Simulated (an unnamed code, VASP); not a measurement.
## Si3Ge2: VASP beside the unnamed code

The input INCAR:

```
PREC     = Accurate       # precision mode
ENCUT    = 600            # plane-wave cutoff, eV
EDIFF    = 1E-6           # SCF threshold, eV
ISMEAR   = 0              # smearing method
SIGMA    = 0.1            # smearing width, eV
LREAL    = False          # projectors in reciprocal space
LASPH    = True           # aspherical terms in the spheres
NELM     = 60             # most SCF steps
ALGO     = Normal         # electronic algorithm
ISIF     = 3              # what is computed and relaxed
LWAVE    = False          # write WAVECAR
LCHARG   = False          # write CHGCAR
GGA      = PE             # functional
IBRION   = 2              # ionic algorithm
NSW      = 100            # ionic steps
EDIFFG   = -0.01          # ionic threshold
```

KPOINTS

```
regular mesh
0
Gamma
  18 18 4
```

The input POSCAR:

```
Si3Ge2
1.0
    2.7158932959      0.0000000000      0.0000000000
   -1.3579466479      2.3520325882      0.0000000000
    0.0000000000      0.0000000000     13.4406973839
Si Ge
3 2
Direct
    0.0000000000      0.0000000000      0.8057554535
    0.0000000000      0.0000000000      0.0000000000
    0.0000000000      0.0000000000      0.1942445465
    0.0000000000      0.0000000000      0.3953850563
    0.0000000000      0.0000000000      0.6046149437
```

Input for the unnamed code:

```yaml
crystal:
  lattice:
    - [2.7158932959, 0.0, 0.0]
    - [-1.3579466479, 2.3520325882, 0.0]
    - [0.0, 0.0, 13.4406973839]
  atoms:
    - { symbol: Si, position: [0.0, 0.0, 0.8057554535] }
    - { symbol: Si, position: [0.0, 0.0, 0.0] }
    - { symbol: Si, position: [0.0, 0.0, 0.1942445465] }
    - { symbol: Ge, position: [0.0, 0.0, 0.3953850563] }
    - { symbol: Ge, position: [0.0, 0.0, 0.6046149437] }
basis:
  ecutwfc: 420
kpoints:
  mp_grid: { grid: [18, 18, 4] }
hamiltonian:
  xc: pbe
scf:
  occupations: { method: gaussian, width: 0.1 }
output:
  forces: true
  stress: true
  eigenvalues: true
relax:
  adjacent_minimum: "off"
  f_tol: 0.01
  max_steps: 80
  cell: { stress_tol: 0.05 }
```

Alike in both runs: task relaxation of cell and atoms; functional PBE; k mesh 18 × 18 × 4; occupations gaussian, width 0.1 eV; no spin polarisation.

|  | VASP | unnamed code |
| --- | --- | --- |
| version | VASP 6.6.1 | unnamed code |
| potentials or method | VASP PAW PBE potentials, release 64 (Si, Ge_d), cutoff 600 eV | scalar-relativistic, plane waves, PAW |
| valence electrons in the cell | 40 | 40 |

The unnamed code gave:

- gap on the k mesh at the Fermi level, each at its own relaxed structure (eV): none
- relaxed volume (Å³/atom): 16.84
- relaxed cell length with the largest relative difference (Å): 12.827

Problem. What did VASP give for the same quantities?

Solution. gap on the k mesh at the Fermi level, each at its own relaxed structure (eV): none; relaxed volume (Å³/atom): 16.82; relaxed cell length with the largest relative difference (Å): 12.776.

A gap of «none» marks a metal or a gap that the smearing closes.

Noted on VASP's run: too few bands were computed for a metal, which may touch its energy and stress.

Time and hardware:

- unnamed code: 52 s of wall time on 1 thread of an AMD EPYC 7R43 (Zen 3), started by `dft run input.yaml --threads 1 --pin off --max-ram 2560MiB --backend cpu --events-out ev --progress --plain --runs-dir out`.

Each time is that of a single run on a shared host, so it is rough. The unnamed code's time covers its whole relaxation, of 5 steps. The unnamed code was a development build. These times show the scale of the cost.

Checking the settings:

The output of the VASP run above holds a warning:

```
Your highest band is occupied at some k-points! Unless you are
performing a calculation for an insulator or semiconductor, without
unoccupied bands, you have included TOO FEW BANDS!! Please increase
the parameter NBANDS in file INCAR to ensure that the highest band
is unoccupied at all k-points. It is always recommended to include
a few unoccupied bands to accelerate the convergence of
molecular-dynamics runs (even for insulators or semiconductors),
since the presence of unoccupied bands improves wavefunction
prediction and helps to suppress 'band-crossings'.
```

With 24 bands the highest one wasn't always empty. A run without an empty band can't tell whether further states should be occupied, and if they should, its results are off.

The run was repeated with this line in the INCAR, and nothing else changed:

```
NBANDS = 34
```

The warning no longer appears.

|  | first run | second run |
| --- | --- | --- |
| energy per atom, σ → 0 (eV) | -4.7276 | -4.7326 |
| relaxed volume per atom (Å³) | 16.82 | 16.85 |
| relaxed length of the third cell vector (Å) | 12.776 | 12.827 |

With the change the energy per atom falls by 0.0050 eV. As far as this setting goes, the second run's values are the better ones. But the second run ends far from its input cell, whose plane waves it kept, so it should be relaxed again from there. The other settings and the input cell are as before, and weren't tested.

Both runs used VASP 6.6.1, the later one in a build with local bug fixes that don't change this comparison.
